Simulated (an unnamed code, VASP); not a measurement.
# SiO2 (Stishovite) in two plane-wave programs

One calculation is typed for both programs; each brings its own data sets. How far apart do they land? The cell is taken from a series of runs on this material, whose earlier steps may have relaxed, scaled, displaced or heated it; both programs get it as it stands.

Main program and level: unnamed code; plane waves, with VASP 6.6.1 beside it; G0W0 gap at PBE0 form with 10 % exact exchange.

### 1. The starting structure

It takes space group P4_2/mnm (No. 136, tetragonal). Conventional cell: a = 4.177 Å, b = 4.177 Å, c = 2.665 Å, α = 90.00°, β = 90.00°, γ = 90.00°. Nearest to Si lie 6 O at 1.76 to 1.81 Å. Nearest to O lie 3 Si at 1.76 to 1.81 Å. Farther neighbours and most contacts between anions are not listed.

### 2. VASP: G0W0 gap, PBE0 form with 10 % exact exchange

Quasiparticle shifts depend on high empty states and on the cores, so they are the hardest test of two PAW sets.

Lines of VASP's logs that name or quote its potential files are left out.

The run reads the wave functions of an earlier VASP run, which isn't shown here.

The input, INCAR:

```
SYSTEM = SiO2
PREC = Accurate
ENCUT = 440
ISMEAR = 0
SIGMA = 0.01
LREAL = .FALSE.
LHFCALC = .TRUE.
AEXX = 0.25
GGA = PE
LASPH = .TRUE.
NBANDS = 216
PRECFOCK = Fast
ALGO = EVGW0
NELMGW = 1
ENCUTGW = 150
NOMEGA = 64
NBANDSGW = 24
LWAVE = .FALSE.
LCHARG = .FALSE.
```

The input, POSCAR:

```
SiO2
1.0
    4.1773000000      0.0000000000      0.0000000000
    0.0000000000      4.1773000000      0.0000000000
    0.0000000000      0.0000000000      2.6652000000
Si O
2 4
Direct
    0.0000000000      0.0000000000      0.0000000000
    0.5000000000      0.5000000000      0.5000000000
    0.3059000000      0.3059000000      0.0000000000
    0.1941000000      0.8059000000      0.5000000000
    0.6941000000      0.6941000000      0.0000000000
    0.8059000000      0.1941000000      0.5000000000
```

The input, KPOINTS:

```
Automatic mesh
0
Gamma
4 4 6
0 0 0
```

PAW data sets: Si_GW and O_GW (PBE family, release 64).

Command:

```bash
$ mpirun -np 8 vasp_std
```

Numbers of over 12 decimals in the logs are rounded to 6 here.

The log of the run:

```text
[banner, memory and clock lines left out]
running    8 mpi-ranks, on    1 nodes
 distrk:  each k-point on    8 cores,    1 groups
 distr:  one band on    1 cores,    8 groups

 POSCAR found type information on POSCAR SiO
 POSCAR found :  2 types and       6 ions
|                                                                             |
|           W    W    AA    RRRRR   N    N  II  N    N   GGGG   !!!           |
|           W    W   A  A   R    R  NN   N  II  NN   N  G    G  !!!           |
|           W    W  A    A  R    R  N N  N  II  N N  N  G       !!!           |
|           W WW W  AAAAAA  RRRRR   N  N N  II  N  N N  G  GGG   !            |
|           WW  WW  A    A  R   R   N   NN  II  N   NN  G    G                |
|           W    W  A    A  R    R  N    N  II  N    N   GGGG   !!!           |
|                                                                             |
|     For optimal performance we recommend to set                             |
|       NCORE = 2 up to number-of-cores-per-socket                            |
|     NCORE specifies how many cores store one orbital (NPAR=cpu/NCORE).      |
|     This setting can greatly improve the performance of VASP for DFT.       |
|     The default, NCORE=1 might be grossly inefficient on modern             |
|     multi-core architectures or massively parallel machines. Do your [...]  |
|     Unfortunately you need to use the default for GW and RPA                |
|     calculations (for HF NCORE is supported but not extensively tested      |
|     yet).                                                                   |
|                                                                             |

|                                                                             |
|           W    W    AA    RRRRR   N    N  II  N    N   GGGG   !!!           |
|           W    W   A  A   R    R  NN   N  II  NN   N  G    G  !!!           |
|           W    W  A    A  R    R  N N  N  II  N N  N  G       !!!           |
|           W WW W  AAAAAA  RRRRR   N  N N  II  N  N N  G  GGG   !            |
|           WW  WW  A    A  R   R   N   NN  II  N   NN  G    G                |
|           W    W  A    A  R    R  N    N  II  N    N   GGGG   !!!           |
|                                                                             |
|     The default for ENCUTGWSOFT is different in this version of VASP.       |
|     please manually set ENCUTGWSOFT =150 in the INCAR file.                 |
|                                                                             |

 LDA part: xc-table for (Slater+PW92), standard interpolation
 found WAVECAR, reading the header
 POSCAR, INCAR and KPOINTS ok, starting setup
 FFT: planning ... GRIDC
 FFT: planning ... GRID_SOFT
 FFT: planning ... GRID
 reading WAVECAR
 the WAVECAR file was read successfully
 initial charge from wavefunction

 The Fermi energy was updated, please check that it is located mid-gap
 values below the HOMO (VB) or above the LUMO (CB) will cause erroneous energies
 E-fermi :  10.4083

 calculate exact exchange contribution
 the WAVEDER file was read successfully
energies w=
    0.000    0.000    0.800    0.000    1.599    0.000    2.394    0.000
    3.183    0.000    3.967    0.000    4.741    0.000    5.508    0.000
    6.264    0.000    7.010    0.000    7.746    0.000    8.472    0.000
    9.188    0.000    9.894    0.000   10.591    0.000   11.281    0.000
   11.963    0.000   12.639    0.000   13.309    0.000   13.977    0.000
   14.641    0.000   15.305    0.000   15.969    0.000   16.634    0.000
   17.304    0.000   17.978    0.000   18.660    0.000   19.351    0.000
   20.054    0.000   20.769    0.000   21.501    0.000   22.252    0.000
   23.024    0.000   23.822    0.000   24.648    0.000   25.507    0.000
   26.403    0.000   27.342    0.000   28.329    0.000   29.372    0.000
   30.479    0.000   31.658    0.000   32.921    0.000   34.279    0.000
   35.750    0.000   37.351    0.000   39.104    0.000   41.035    0.000
   43.179    0.000   45.578    0.000   48.283    0.000   51.362    0.000
   54.904    0.000   59.025    0.000   63.885    0.000   69.703    0.000
   76.796    0.000   85.632    0.000   96.940    0.000  111.909    0.000
  132.635    0.000  163.180    0.000  212.578    0.000  305.819    0.000
 responsefunction array rank=     208
 LDA part: xc-table for (Slater+PW92), standard interpolation

 allocating   8 responsefunctions rank=   208
 shmem allocating  64 responsefunctions rank=   208
 response function shared by NCSHMEM nodes    1
 Doing            8  frequencies on each core in blocks of           64
NQ=   1    0.0000    0.0000    0.0000,
|.........|.........|.........|.........|.........|.........|.........|.........
 performed        863000 updates of chi_q(r,r)
 total number of BLAS operations        246.68 Gflops
NQ=   2    0.2500    0.0000    0.0000,
|.........|.........|.........|.........|.........|.........|.........|.........
 performed       2223000 updates of chi_q(r,r)
 total number of BLAS operations        656.43 Gflops
NQ=   3    0.5000    0.0000    0.0000,
|.........|.........|.........|.........|.........|.........|.........|.........
 performed       3252000 updates of chi_q(r,r)
 total number of BLAS operations        972.71 Gflops
NQ=   4    0.2500    0.2500    0.0000,
|.........|.........|.........|.........|.........|.........|.........|.........
 performed       4384000 updates of chi_q(r,r)
 total number of BLAS operations       1306.79 Gflops
NQ=   5    0.5000    0.2500    0.0000,
|.........|.........|.........|.........|.........|.........|.........|.........
 performed       5744000 updates of chi_q(r,r)
 total number of BLAS operations       1742.27 Gflops
NQ=   6    0.5000    0.5000    0.0000,
|.........|.........|.........|.........|.........|.........|.........|.........
 performed       6607000 updates of chi_q(r,r)
 total number of BLAS operations       2029.67 Gflops
NQ=   7    0.0000    0.0000    0.1667,
|.........|.........|.........|.........|.........|.........|.........|.........
 performed       7677000 updates of chi_q(r,r)
 total number of BLAS operations       2362.06 Gflops
NQ=   8    0.2500    0.0000    0.1667,
|.........|.........|.........|.........|.........|.........|.........|.........
 performed       9286000 updates of chi_q(r,r)
 total number of BLAS operations       2836.79 Gflops
NQ=   9    0.5000    0.0000    0.1667,
|.........|.........|.........|.........|.........|.........|.........|.........
 performed      10646000 updates of chi_q(r,r)
 total number of BLAS operations       3229.81 Gflops
NQ=  10    0.2500    0.2500    0.1667,
|.........|.........|.........|.........|.........|.........|.........|.........
 performed      12089000 updates of chi_q(r,r)
 total number of BLAS operations       3682.65 Gflops
NQ=  11    0.5000    0.2500    0.1667,
|.........|.........|.........|.........|.........|.........|.........|.........
 performed      13698000 updates of chi_q(r,r)
 total number of BLAS operations       4187.51 Gflops
NQ=  12    0.5000    0.5000    0.1667,
|.........|.........|.........|.........|.........|.........|.........|.........
 performed      14768000 updates of chi_q(r,r)
 total number of BLAS operations       4516.53 Gflops
NQ=  13    0.0000    0.0000    0.3333,
|.........|.........|.........|.........|.........|.........|.........|.........
 performed      15838000 updates of chi_q(r,r)
 total number of BLAS operations       4862.56 Gflops
NQ=  14    0.2500    0.0000    0.3333,
|.........|.........|.........|.........|.........|.........|.........|.........
 performed      17447000 updates of chi_q(r,r)
 total number of BLAS operations       5327.44 Gflops
NQ=  15    0.5000    0.0000    0.3333,
|.........|.........|.........|.........|.........|.........|.........|.........
 performed      18807000 updates of chi_q(r,r)
 total number of BLAS operations       5754.27 Gflops
NQ=  16    0.2500    0.2500    0.3333,
|.........|.........|.........|.........|.........|.........|.........|.........
 performed      20250000 updates of chi_q(r,r)
 total number of BLAS operations       6175.65 Gflops
NQ=  17    0.5000    0.2500    0.3333,
|.........|.........|.........|.........|.........|.........|.........|.........
 performed      21859000 updates of chi_q(r,r)
 total number of BLAS operations       6650.38 Gflops
NQ=  18    0.5000    0.5000    0.3333,
|.........|.........|.........|.........|.........|.........|.........|.........
 performed      22929000 updates of chi_q(r,r)
 total number of BLAS operations       6966.11 Gflops
NQ=  19    0.0000    0.0000    0.5000,
|.........|.........|.........|.........|.........|.........|.........|.........
 performed      23792000 updates of chi_q(r,r)
 total number of BLAS operations       7215.41 Gflops
NQ=  20    0.2500    0.0000    0.5000,
|.........|.........|.........|.........|.........|.........|.........|.........
 performed      25152000 updates of chi_q(r,r)
 total number of BLAS operations       7650.89 Gflops
NQ=  21    0.5000    0.0000    0.5000,
|.........|.........|.........|.........|.........|.........|.........|.........
 performed      26181000 updates of chi_q(r,r)
 total number of BLAS operations       7980.21 Gflops
NQ=  22    0.2500    0.2500    0.5000,
|.........|.........|.........|.........|.........|.........|.........|.........
 performed      27313000 updates of chi_q(r,r)
 total number of BLAS operations       8307.36 Gflops
NQ=  23    0.5000    0.2500    0.5000,
|.........|.........|.........|.........|.........|.........|.........|.........
 performed      28673000 updates of chi_q(r,r)
 total number of BLAS operations       8692.16 Gflops
NQ=  24    0.5000    0.5000    0.5000,
|.........|.........|.........|.........|.........|.........|.........|.........
 performed      29536000 updates of chi_q(r,r)
 total number of BLAS operations       8906.08 Gflops
 resolving degeneracies of screened two electron integrals

 calculate QP shifts <psi_nk| G(iteration)W_0 |psi_nk>: iteration 1
 entering main loop
```

OUTCAR, selected parts (step 2):

```text
ion  position               nearest neighbor table
   1  0.000  0.000  0.000-   4 1.76   6 1.76   4 1.76   6 1.76   5 1.81   3 1.81
   2  0.500  0.500  0.500-   3 1.76   5 1.76   3 1.76   5 1.76   4 1.81   6 1.81
   3  0.306  0.306  0.000-   2 1.76   2 1.76   1 1.81
   4  0.194  0.806  0.500-   1 1.76   1 1.76   2 1.81
   5  0.694  0.694  0.000-   2 1.76   2 1.76   1 1.81
   6  0.806  0.194  0.500-   1 1.76   1 1.76   2 1.81

  LATTYP: Found a simple tetragonal cell.
 ALAT       =     4.1773000000
 C/A-ratio  =     0.6380197735

 Subroutine GETGRP returns: Found 16 space group operations
 (whereof  8 operations were pure point group operations)

The static configuration has the point symmetry D_2h.
 The point group associated with its full space group is D_4h.

 Found     24 irreducible k-points:

   k-points           NKPTS =     24   k-points in BZ     NKDIM =     96   number of bands    NBANDS=    216

   dimension x,y,z NGX =    30 NGY =   30 NGZ =   18
   dimension x,y,z NGXF=    60 NGYF=   60 NGZF=   36

   ENCUT  =  440.0 eV  32.34 Ry    5.69 a.u.   7.14  7.14  4.56*2*pi/ulx,y,z

   NELECT =      32.0000    total number of electrons

  energy-cutoff  :      440.00
  volume of cell :       46.51
      direct lattice vectors                 reciprocal lattice vectors
     4.177300000  0.000000000  0.000000000     0.239389079  0.000000000  0.000000000
     0.000000000  4.177300000  0.000000000     0.000000000  0.239389079  0.000000000
     0.000000000  0.000000000  2.665200000     0.000000000  0.000000000  0.375206363

 k-points in reciprocal lattice and weights: Automatic mesh
   0.00000000  0.00000000  0.00000000       0.010
   0.25000000  0.00000000  0.00000000       0.042
   0.50000000  0.00000000  0.00000000       0.021
   0.25000000  0.25000000  0.00000000       0.042
   0.50000000  0.25000000  0.00000000       0.042
   0.50000000  0.50000000  0.00000000       0.010
   0.00000000  0.00000000  0.16666667       0.021
   0.25000000  0.00000000  0.16666667       0.083
   0.50000000  0.00000000  0.16666667       0.042
[...]
0.50000000  0.25000000  0.50000000       0.042
   0.50000000  0.50000000  0.50000000       0.010

 E-fermi :  10.4083

 QP shifts <psi_nk| G(iteration)W_0 |psi_nk>: iteration 1
 for sc-GW calculations column KS-energies equals QP-energies in previous step
 and V_xc(KS)=  KS-energies - (<T + V_ion + V_H > + <T+V_H+V_ion>^1  + <V_x>^1)
 k-point   1 :       0.0000    0.0000    0.0000
  band No.  KS-energies  QP-energies   sigma(KS)   V_xc(KS)     V^pw_x(r,r')   Z            occupation Imag(sigma)
    ...
     13       3.7473       3.5418     -22.0515     -21.8085     -25.5976       0.8457       2.0000       0.0578
     14       5.3340       5.2643     -22.6772     -22.5945     -26.6088       0.8421       2.0000       0.0604
     15       5.3340       5.2643     -22.6772     -22.5945     -26.6088       0.8421       2.0000       0.0604
     16       6.1526       6.1228     -22.8762     -22.8406     -27.0826       0.8392       2.0000       0.0638
     17      14.6640      15.5620     -13.6259     -14.6608      -9.6645       0.8677       0.0000      -0.0530
     18      15.6789      16.2883      -9.9609     -10.6525      -5.8037       0.8813       0.0000      -0.0569
     19      17.5797      18.2667     -11.0794     -11.8647      -6.7845       0.8749       0.0000      -0.0598
     20      17.5797      18.2667     -11.0794     -11.8647      -6.7845       0.8749       0.0000      -0.0598
    ...

 k-point   2 :       0.2500    0.0000    0.0000
  band No.  KS-energies  QP-energies   sigma(KS)   V_xc(KS)     V^pw_x(r,r')   Z            occupation Imag(sigma)
    ...
     13       3.7833       3.5899     -22.1647     -21.9360     -25.7420       0.8456       2.0000       0.0580
     14       4.0489       3.8551     -21.8683     -21.6374     -25.8618       0.8392       2.0000       0.0641
     15       5.2097       5.1254     -22.5968     -22.4966     -26.5679       0.8412       2.0000       0.0612
     16       5.6779       5.5995     -22.5178     -22.4245     -26.6870       0.8396       2.0000       0.0637
     17      15.5818      16.5387     -13.7922     -14.8966      -9.8124       0.8664       0.0000      -0.0547
     18      16.2452      16.9081     -10.3275     -11.0822      -6.1318       0.8785       0.0000      -0.0578
     19      17.7701      18.4841     -11.2845     -12.1025      -6.9646       0.8729       0.0000      -0.0605
     20      17.7757      18.4306     -11.0019     -11.7499      -6.7675       0.8754       0.0000      -0.0589
    ...

 k-point   3 :       0.5000    0.0000    0.0000
  band No.  KS-energies  QP-energies   sigma(KS)   V_xc(KS)     V^pw_x(r,r')   Z            occupation Imag(sigma)
    ...
     13       3.5499       3.3413     -22.0987     -21.8517     -25.7121       0.8446       2.0000       0.0587
     14       3.5499       3.3413     -22.0987     -21.8517     -25.7121       0.8446       2.0000       0.0587
     15       5.0685       4.9525     -22.3433     -22.2051     -26.4360       0.8392       2.0000       0.0635
     16       5.0685       4.9525     -22.3433     -22.2051     -26.4360       0.8392       2.0000       0.0635
     17      16.8897      17.8157     -12.8640     -13.9347      -8.7040       0.8649       0.0000      -0.0589
     18      16.8897      17.8157     -12.8640     -13.9347      -8.7040       0.8649       0.0000      -0.0589
     19      18.1825      18.8752     -10.9760     -11.7692      -6.6419       0.8734       0.0000      -0.0610
     20      18.1825      18.8752     -10.9760     -11.7692      -6.6419       0.8734       0.0000      -0.0610
    ...

 k-point   4 :       0.2500    0.2500    0.0000
  band No.  KS-energies  QP-energies   sigma(KS)   V_xc(KS)     V^pw_x(r,r')   Z            occupation Imag(sigma)
    ...
     13       3.5627       3.3279     -21.6457     -21.3650     -25.7767       0.8365       2.0000       0.0684
     14       3.6761       3.4756     -22.1353     -21.8979     -25.7309       0.8448       2.0000       0.0583
     15       4.6716       4.5142     -22.1591     -21.9716     -26.2369       0.8391       2.0000       0.0636
     16       5.3290       5.2223     -22.3480     -22.2208     -26.4688       0.8388       2.0000       0.0634
     17      15.8634      16.7360     -12.4886     -13.4910      -8.3966       0.8705       0.0000      -0.0563
     18      16.7673      17.5864     -11.9278     -12.8693      -7.7384       0.8699       0.0000      -0.0589
     19      17.7578      18.4182     -10.9061     -11.6601      -6.6294       0.8759       0.0000      -0.0595
     20      18.5967      19.3668     -11.5129     -12.3988      -7.1739       0.8693       0.0000      -0.0621
    ...

[... 4 further parts left out ...]
```

### Correction: the share of exact exchange, and the frequency grid

The two programs did not start from the same functional. The comparison was meant to have 10 % exact exchange, as the headings say and as the unnamed code was given, but the INCAR of VASP's run of step 2 has AEXX = 0.25. That is a valid input, so VASP had no reason to object, and the first comparison says nothing about the programs. The ground state, the empty bands and the GW step all have to be run again with the right share.

The frequency grid is coarse too. NOMEGA = 64 has to cover frequencies up to 306 eV, and near 10 eV its points are 0.70 eV apart. A coarse grid also brings a wide broadening, because the default CSHIFT goes as OMEGAMAX/NOMEGA, and that shifts the quasiparticle levels.

The rerun takes more frequencies, sets the end of the grid's dense part (OMEGAMAX), and fixes CSHIFT so that grid and broadening can be tested one at a time. After a fresh ground state and empty bands, the GW step runs with these changes:

```diff
-AEXX = 0.25
+AEXX = 0.1
-NOMEGA = 64
+NOMEGA = 384
+MAXMEM = 1400
+OMEGAMAX = 30
+CSHIFT = 0.2
```

MAXMEM only caps each rank's memory. Started by `mpirun -np 12 vasp_std`, it gives these band edges in OUTCAR:

```text
 k-point   1 :       0.0000    0.0000    0.0000
  band No.  KS-energies  QP-energies   sigma(KS)   V_xc(KS)     V^pw_x(r,r')   Z            occupation Imag(sigma)
    ...
     16       7.2421       6.4816     -22.6810     -21.7584     -27.0614       0.8243       2.0000       0.0240
     17      14.0090      15.3224     -13.8991     -15.4348      -9.8408       0.8552       0.0000      -0.0264
```

All runs of the test:

| run | NOMEGA | OMEGAMAX (eV) | CSHIFT (eV) | spacing near 10 eV (eV) | gap (eV) |
| --- | --- | --- | --- | --- | --- |
| first run | 64 | default | default | 0.70 | 9.439 |
| with AEXX mended | 64 | default | default | 0.67 | 8.846 |
| test | 192 | 30 | 0.4 | 0.30 | 8.845 |
| test | 192 | 30 | 0.2 | 0.30 | 8.840 |
| rerun | 384 | 30 | 0.2 | 0.15 | 8.841 |

Doubling the grid from 192 to 384 points moves the gap by 1 meV. Halving the broadening from 0.4 to 0.2 eV moves it by 5 meV. So the frequency integration is now good to about 0.02 eV. The first run was on 8 MPI ranks of Intel Xeon Platinum 8375C at 2.90GHz (Ice Lake), shared host. The new runs used another build of VASP 6.6.1, on 12 MPI ranks of AMD EPYC (Zen 4) in a virtual machine, shared host.

The quasiparticle gap on this mesh is 8.84 eV, not 9.44 eV: the first set-up put it 0.60 eV (7 %) too high. Convergence in the bands, the response cutoff and the k mesh is a separate matter, which this test doesn't settle.

(Part 1 of 2 ends here.)

[Lines on the potential files, build, host, timing and source positions are cut from VASP's logs without a mark.]

[Logs are printed without paths, hosts, clocks, repeated set-up lines and the standing remarks that a program may print on its own settings, such as how far it seeks lower states.]

[Hosts, paths, dates, database ids (printed as entryN), source tags and the programs' standing remarks are cut or masked in the printed files.]
